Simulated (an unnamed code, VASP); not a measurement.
# Na3P: VASP beside the unnamed code, part 2 of 2

One calculation is typed for both programs; each brings its own data sets. How far apart do they land? The cell is taken from a series of runs on this material, whose earlier steps may have relaxed, scaled, displaced or heated it; both programs get it as it stands.

VASP 6.6.1 and the unnamed code.

So far: The starting structure; VASP: G0W0 gap, LDA.

## (3) the unnamed code: G0W0 gap, LDA

Level of this step: the unnamed code beside VASP: G0W0 on Kohn-Sham DFT, plane waves, LDA (unnamed code).

The unnamed code runs on its PAW soft_1 files.

The same cell, functional (in two slightly different forms) and mesh now go to the unnamed code, which takes its cutoff from its data sets.

File input.yaml:

```yaml
crystal:
  lattice:
    - [4.98, 0.0, 0.0]
    - [-2.49, 4.3128065108, 0.0]
    - [0.0, 0.0, 8.797]
  atoms:
    - { symbol: Na, position: [0.0, 0.0, 0.25] }
    - { symbol: Na, position: [0.0, 0.0, 0.75] }
    - { symbol: Na, position: [0.3333333333, 0.6666666667, 0.583] }
    - { symbol: Na, position: [0.6666666667, 0.3333333333, 0.083] }
    - { symbol: Na, position: [0.3333333333, 0.6666666667, 0.917] }
    - { symbol: Na, position: [0.6666666667, 0.3333333333, 0.417] }
    - { symbol: P, position: [0.3333333333, 0.6666666667, 0.25] }
    - { symbol: P, position: [0.6666666667, 0.3333333333, 0.75] }
kpoints:
  mp_grid: { grid: [3, 3, 1] }
hamiltonian:
  xc: lda
  pseudopotentials: { kind: paw, paw: { folder: soft_1 }, xc_functional: pbe }
scf:
  occupations: { method: fixed }
gw:
  n_empty_bands: 788
  ecut_chi: 150.0
  qp_bands: [v6, c2]
  screening: { model: contour_deformation }
```

The run is started by

```console
$ dft run input.yaml --threads 2 --pin off --max-ram 92160MiB --backend cuda --events-out ev --progress --plain --runs-dir out --devices 1 --max-vram 13GiB
```

Numbers of over 12 decimals in the logs are rounded to 6 here.

The log of the run:

```text
GPUs: using 1 of 1 available (devices: 1).
Engine: dft, x86_64-unknown-linux-gnu
Pseudopotentials: kind: paw
Pseudopotential: Na, paw, valence charge 9, recommended cutoff 420 eV (normal), soft_1/Na.paw
Pseudopotential: P, paw, valence charge 5, recommended cutoff 420 eV (normal), soft_1/P.paw
Functional definition: SPW92
  exchange = slater_x
  correlation = pw_c
device memory: the entry about to start is reckoned to put 1.8 GiB on a device that reports 46.8 GiB free (of which the cap on the GPU budget leaves the run 13.0 GiB)
GPU FFT provider: cuFFT
GPU libraries: cuBLAS 13.8.2, cuFFT 12.4.0, cuSOLVER 12.3.4
Crystal: 8 atoms, lattice volume = 188.940 Å³
Basis set: ecut = 420 eV, 3695 PW (Γ)
Bands: 40, of which v1, the nominal top of the filled ones, is band 32 counted from 1 (31 counted from 0)
Symmetry: 24 space group operations
Space group: P63/mmc (ITA 194), of the structure as read, at distance tolerance 5.7e-5 Å
k-points: 3 of 9
Non-local potential: Na, projectors of the file, l = 0: 3, l = 1: 2, l = 2: 1
Non-local potential: P, projectors of the file, l = 0: 2, l = 1: 2, l = 2: 1
PAW form: soft (Blöchl's): semilocal exchange-correlation on the pseudo side does not see the compensation charge
PAW frozen core: Na, regenerated for the run's functional, and the local potential with it (the file was generated under x = pbe(κ = 0.804, μ = 0.219515), c = pbe(β = 0.066725))
PAW frozen core: P, regenerated for the run's functional, and the local potential with it (the file was generated under x = pbe(κ = 0.804, μ = 0.219515), c = pbe(β = 0.066725))
PAW one-centre angular grid: Na, 110 points (default); XC on 64 Gauss nodes
PAW one-centre angular grid: P, 110 points (default); XC on 64 Gauss nodes
Initial density: superposition of atomic densities (chi_scale 0.1, normalization cell, long waves kept (reshape's long-wave potential 0.00 eV rms))
Initial wavefunctions: pseudopotential atomic-orbital guess
GPU buffer pool allocated for 77760 grid points (all kernels)
GPU transforms: local potential and band sums: pruned to the plane-wave sphere, on 36×36×60
Functional: x = slater, c = lda
SCF iter   1: F=—  HF=-10254.703121 eV  |F-HF|=—  |Δ(HF+E_count)|=         —  Δρ=1.89e-2  dr2=1.43e0  ethr=3.10e-3  ⟨swp⟩=5.3  Hψ=471  notcnv=0  defer=12
preconditioner: auto → Resta (q_TF=auto, 2.278 Å⁻¹)  ε∞=3.4  [insulator: Δε(μ)=0.729 eV  Ē_g=6.943 eV  n_scr=36 (ndim 8)  ℏωp=10.8 eV  f_vac=0.000  ε∞_Penn≈3.4]
SCF iter   2: F=—  HF=-10254.404485 eV  |F-HF|=—  |Δ(HF+E_count)|=   2.99e-1  Δρ=1.04e-2  dr2=3.85e-1  ethr=2.24e-3  ⟨swp⟩=2.0  Hψ=150  notcnv=0  defer=16
SCF iter   3: F=—  HF=-10254.328716 eV  |F-HF|=—  |Δ(HF+E_count)|=   7.58e-2  Δρ=2.68e-3  dr2=3.87e-2  ethr=6.01e-4  ⟨swp⟩=2.3  Hψ=125  notcnv=0  defer=18
SCF iter   4: F=—  HF=-10254.322507 eV  |F-HF|=—  |Δ(HF+E_count)|=   6.21e-3  Δρ=5.86e-4  dr2=1.10e-3  ethr=6.04e-5  ⟨swp⟩=3.0  Hψ=142  notcnv=0  defer=18
SCF iter   5: F=—  HF=-10254.322889 eV  |F-HF|=—  |Δ(HF+E_count)|=   3.82e-4  Δρ=1.44e-4  dr2=5.99e-5  ethr=1.73e-6  ⟨swp⟩=2.0  Hψ=141  notcnv=0  defer=18
SCF iter   6: F=—  HF=-10254.322889 eV  |F-HF|=—  |Δ(HF+E_count)|=   4.64e-7  Δρ=6.03e-5  dr2=6.84e-6  ethr=9.36e-8  ⟨swp⟩=2.7  Hψ=147  notcnv=0  defer=18
SCF iter   7: F=—  HF=-10254.322887 eV  |F-HF|=—  |Δ(HF+E_count)|=   1.95e-6  Δρ=1.44e-5  dr2=4.19e-7  ethr=1.07e-8  ⟨swp⟩=2.0  Hψ=211  notcnv=0  defer=18
SCF iter   8: F=-10254.322887 eV  HF=-10254.322887 eV  |F-HF|=1.24e-9  |Δ(HF+E_count)|=   1.52e-7  Δρ=1.57e-6  dr2=6.76e-9  ethr=1.56e-10  ⟨swp⟩=14.0  Hψ=539  notcnv=0
SCF 1 converged in 8 iterations: F = -10254.322887 eV  dr2 = 6.76e-9
  greatest PAW one-centre occupation: 0.999 electrons in one spin orbital (limit 2), on the Na atom at site 1 (counted from 0), in its partial waves of l = 0
device memory: the entry about to start is reckoned to put 2.3 GiB on a device that reports 45.8 GiB free (of which the cap on the GPU budget leaves the run 13.0 GiB)
NSCF: frozen V_eff on 3 k-points
the band table was solved once the SCF had ended and its energy, with any forces and stress, was formed, with the checks that follow a solve (460 applications of the Hamiltonian). They found nothing against the state; the energy, forces and stress were not computed again (output.eigenvalues in the input reference)
device memory: the entry about to start is reckoned to put 4.4 GiB on a device that reports 44.2 GiB free (of which the cap on the GPU budget leaves the run 13.0 GiB)
NSCF: frozen V_eff on 3 k-points
G₀W₀ screening: q 1/3
[... further progress lines ...]
device memory: the entry about to start is reckoned to put 0.8 GiB on a device that reports 44.7 GiB free (of which the cap on the GPU budget leaves the run 13.0 GiB)
NSCF: frozen V_eff on 1 k-points
device memory: the entry about to start is reckoned to put 0.8 GiB on a device that reports 45.1 GiB free (of which the cap on the GPU budget leaves the run 13.0 GiB)
NSCF: frozen V_eff on 1 k-points
device memory: the entry about to start is reckoned to put 0.8 GiB on a device that reports 47.3 GiB free (of which the cap on the GPU budget leaves the run 13.0 GiB)
NSCF: frozen V_eff on 1 k-points
device memory: the entry about to start is reckoned to put 0.8 GiB on a device that reports 47.3 GiB free (of which the cap on the GPU budget leaves the run 13.0 GiB)
NSCF: frozen V_eff on 1 k-points
SCF converged after 8 iterations
Free energy (F): -10254.322887 eV
Harris-Foulkes:  -10254.322887 eV  (|F-HF|=1.24e-9)
Internal energy: -10254.322887 eV  (E = F + TS)
E sigma→0 (E₀):  -10254.322887 eV
Fermi energy:    2.902361 eV
--- Per-component energies (eV) ---
  E_band       = -1326.039567
  E_kinetic    = 813.724574
  E_local      = -9084.385308  (includes V_loc(G=0)·N_el)
  E_nonlocal   = 1741.027487
  E_hartree    = 3108.623917
  E_xc         = -359.966101
  E_vxc        = -403.194467  (∫ρ·V_xc dr)
  E_paw        = -2706.423929  (= ΣΔE_a)
  E_vpaw       = -610.459477  (= ΣTr[D̂ρ^β])
  E_aug_tail   = 0.000112  (compensation charges beyond the density's cutoff)
  E_ewald      = -3768.003683
  E_core_change = 1.080044  (= ΣΔE_core)
  E_smearing   = -0.000000  (= −TS)
  E_closure    = 0.000000  (closes the sum)
  Σ components = -10254.322887   (vs F -10254.322887, Δ=0.00e0)
--- Band table (eV) ---
  k-point 0: bands = [... 28 lower, 2.7722, 2.7722, 2.9024, 2.9024, 3.2038, 5.1501, 7.0046, 7.3724, ... 4 higher]
  k-point 1: bands = [... 28 lower, 1.4443, 2.4058, 2.5956, 2.7234, 4.9675, 5.3547, 5.6491, 7.0263, ... 4 higher]
  k-point 2: bands = [... 28 lower, 1.4129, 1.8542, 2.1277, 2.1277, 4.6108, 6.4029, 6.9936, 6.9936, ... 4 higher]
--- G₀W₀: contour deformation, 8 samples at zero and on the imaginary axis and 1 off it, 9 q-points, 788 empty bands' worth ---
  eigenvalues of the whole cell's RPA ε∞ on this k-mesh (on a slab, of 1 + 4πα/V) = 112.0995, 299.6687, 299.6687; static W/v taken at q = 0 is 0.004984
  bands read: the sum over 820 bands ends inside a degenerate multiplet in 1 slot, whose members it reads at an even weight; the widest, k=2: bands 820 to 821 (counted from 1) at 1/2 each
  `?` marks the rows in doubt; gw_qp.tsv's column doubts and the gw_qp event give each row's grounds
    ik  band        ε_KS         Σx   Σc(E_QP)       V_xc       Z   E_QP_lin       E_QP  E_QP is
     0    27      0.6778   -12.4205     2.5355    -9.5728  0.5964     0.3547     0.3656  root ?
     0    28      2.7543   -14.1516     1.8102   -11.9367  0.6554     2.3384     2.3495  root
     0    29      2.7722   -14.1644     1.7612   -11.9959  0.6600     2.3535     2.3648  root
     0    30      2.7722   -14.1644     1.7612   -11.9959  0.6600     2.3535     2.3648  root
     0    31      2.9024   -14.1584     1.6785   -12.0823  0.6612     2.4945     2.5049  root
     0    32      2.9024   -14.1584     1.6785   -12.0823  0.6612     2.4945     2.5049  root
     0    33      3.2038    -5.5125    -3.3806    -9.0178  0.7040     3.3292     3.3284  root
     0    34      5.1501    -5.5055    -3.9262    -9.7108  0.7048     5.4345     5.4292  root
     1    27      1.1040   -12.7078     2.2018   -10.2112  0.6130     0.7995     0.8092  root
     1    28      1.3192   -12.6488     2.2050   -10.0940  0.6281     0.9579     0.9693  root
     1    29      1.4443   -13.1525     2.1423   -10.6872  0.6260     1.1113     1.1213  root
     1    30      2.4058   -13.9342     1.8882   -11.6430  0.6542     1.9912     2.0028  root
     1    31      2.5956   -13.9319     1.8330   -11.6993  0.6554     2.1846     2.1960  root
     1    32      2.7234   -14.1791     1.7685   -12.0152  0.6583     2.3172     2.3280  root
     1    33      4.9675    -5.5955    -3.6927    -9.3741  0.6865     5.0538     5.0534  root
     1    34      5.3547    -4.3633    -3.7356    -8.1155  0.6867     5.3713     5.3713  root
     2    27      1.1659   -12.6412     2.2160   -10.1047  0.6170     0.8343     0.8453  root
     2    28      1.4129   -13.1927     2.1847   -10.6789  0.6247     1.0734     1.0839  root
     2    29      1.4129   -13.1927     2.1847   -10.6789  0.6247     1.0734     1.0839  root
     2    30      1.8542   -13.4522     2.0207   -11.0800  0.6379     1.4924     1.5028  root
     2    31      2.1277   -13.4489     1.9609   -11.1006  0.6489     1.7289     1.7402  root
     2    32      2.1277   -13.4489     1.9609   -11.1006  0.6489     1.7289     1.7402  root
     2    33      4.6108    -3.5449    -3.5369    -7.0979  0.7033     4.6268     4.6268  root
     2    34      6.4029    -4.8972    -4.0906    -8.9570  0.6566     6.3721     6.3720  root
```

It took 22 s on 1 × NVIDIA H100 80GB HBM3 (shared by up to 6 runs) with 2 threads of AMD EPYC 7R13 (Zen 3), shared host; peak memory 1.5 GiB.

## (4) Comparison

Known differences besides the potentials themselves: the two LDA forms differ slightly; fixed occupations in the unnamed code, narrow Gaussian smearing in VASP; the cutoff is 420 eV in the unnamed code and 400 eV in VASP; VASP's log shows a relativistic correction to its local exchange, the unnamed code's none; the unnamed code integrates over frequency by contour deformation, VASP on a grid of NOMEGA points; the unnamed code's G0W0 levels solve the quasiparticle equation, VASP's are linearised. Total energies have different zeros and are not compared.

Compared:

| quantity | unnamed code | VASP | difference |
| --- | --- | --- | --- |
| G0W0 gap on the mesh (eV) | 0.82 | 1.05 | -0.23 |
| Kohn-Sham gap under it (eV) | 0.30 | 0.31 | -0.01 |

VASP's log warns that its frequency grid doesn't suit quasiparticle energies on this mesh.

## (5) Outcome

| Item | Value |
| --- | --- |
| difference in G0W0 gap on the mesh (G0W0 gap, LDA) | -0.23 eV |

The difference in G0W0 gap on the mesh is -0.23 eV (G0W0 gap, LDA). What causes the difference of the G0W0 gap, LDA pair stays open here. How closely two codes agree says nothing of how well the functional describes the real material.

## Rerun on a finer frequency grid

The main run discussed here is shown in an earlier part, not in this one.

Before these numbers are used, one warning in the log of VASP's G0W0 run needs an answer:

```text
 -----------------------------------------------------------------------------
|                                                                             |
|           W    W    AA    RRRRR   N    N  II  N    N   GGGG   !!!           |
|           W    W   A  A   R    R  NN   N  II  NN   N  G    G  !!!           |
|           W    W  A    A  R    R  N N  N  II  N N  N  G       !!!           |
|           W WW W  AAAAAA  RRRRR   N  N N  II  N  N N  G  GGG   !            |
|           WW  WW  A    A  R   R   N   NN  II  N   NN  G    G                |
|           W    W  A    A  R    R  N    N  II  N    N   GGGG   !!!           |
|                                                                             |
|     Automatic setting of frequency mesh for GW failed. Frequency mesh       |
|     properly not suitable for determining QP energies. Consider             |
|     increasing number of kpoints.                                           |
|                                                                             |
 -----------------------------------------------------------------------------
```

With NOMEGA = 64 and the range left to VASP, the grid reaches 216 eV, and near 10 eV its points lie 0.47 eV apart. Its first step, 0.57 eV, is too large beside a starting gap of 0.31 eV. The warning suggests more k points, but the grid itself can be refined on the same mesh. A coarse grid also brings a wide broadening, because the default CSHIFT goes as OMEGAMAX/NOMEGA, and that shifts the quasiparticle levels.

The rerun takes more frequencies, sets the end of the grid's dense part (OMEGAMAX), and fixes CSHIFT so that grid and broadening can be tested one at a time. After a fresh ground state and empty bands, the GW step runs with these changes:

```diff
-NOMEGA = 64
+NOMEGA = 384
+MAXMEM = 1400
+OMEGAMAX = 30
+CSHIFT = 0.2
```

MAXMEM only caps each rank's memory. Started by `mpirun -np 20 vasp_std`, it gives these band edges in OUTCAR:

```text
 k-point   1 :       0.0000    0.0000    0.0000
  band No.  KS-energies  QP-energies   sigma(KS)   V_xc(KS)     V^pw_x(r,r')   Z            occupation Imag(sigma)
    ...
     32       1.0278       0.6138     -11.3672     -10.7404     -12.8149       0.6605       2.0000       0.0544
     33       1.3416       1.4740      -7.8564      -8.0458      -4.5159       0.6993       0.0000      -0.0667
```

One finer run alone wouldn't show convergence, so it is part of a series:

| run | NOMEGA | OMEGAMAX (eV) | CSHIFT (eV) | spacing near 10 eV (eV) | grid warning | gap (eV) |
| --- | --- | --- | --- | --- | --- | --- |
| first run | 64 | default | default | 0.47 | yes | 1.053 |
| the same again | 64 | default | default | 0.47 | yes | 1.053 |
| test | 192 | 30 | 0.4 | 0.12 | yes | 0.908 |
| test | 192 | 30 | 0.2 | 0.12 | yes | 0.865 |
| rerun | 384 | 30 | 0.2 | 0.12 | no | 0.860 |
| test | 384 | 30 | 0.1 | 0.12 | no | 0.854 |

Doubling the grid from 192 to 384 points moves the gap by 5 meV, and the warning is gone. By the logs the larger grid is no finer near 10 eV, so it doesn't test the spacing there. Halving the broadening from 0.4 to 0.2 eV moves it by 43 meV, and halving it again by 6 meV. Apart from that spacing, the frequency integration is now good to about 0.02 eV. The first run was on 1 × NVIDIA H100 80GB HBM3 (shared with other runs) with 1 MPI rank × 4 threads of AMD EPYC 7R13 (Zen 3), shared host. The new runs used another build of VASP 6.6.1, on 20 MPI ranks of AMD EPYC (Zen 4) in a virtual machine, shared host.

The quasiparticle gap on this mesh is 0.86 eV, not 1.05 eV: the first grid put it 0.19 eV (22 %) too high. The GW correction to the starting gap is +0.55 eV in place of +0.74 eV. Anything else that rests on VASP's first quasiparticle levels still carries the first grid's error. The reruns keep the bands, response cutoff and k mesh of the first, so they say nothing about convergence in those.

Beside the unnamed code, whose run is unchanged:

| quantity (eV) | unnamed code | VASP, first | VASP, rerun | difference, first | difference, rerun |
| --- | --- | --- | --- | --- | --- |
| G0W0 gap | 0.82 | 1.05 | 0.86 | -0.23 | -0.04 |

The two programs' G0W0 gaps were 0.23 eV apart, and now are 0.04 eV apart. Most of the first difference came from VASP's frequency grid.

[Lines on the potential files, build, host, timing and source positions are cut from VASP's logs without a mark.]

[Logs are printed without paths, hosts, clocks, repeated set-up lines and the standing remarks that a program may print on its own settings, such as how far it seeks lower states.]

[Hosts, paths, dates, database ids (printed as entryN), source tags and the programs' standing remarks are cut or masked in the printed files.]

[VASP runs that did not converge can be left out without a line of their own.]
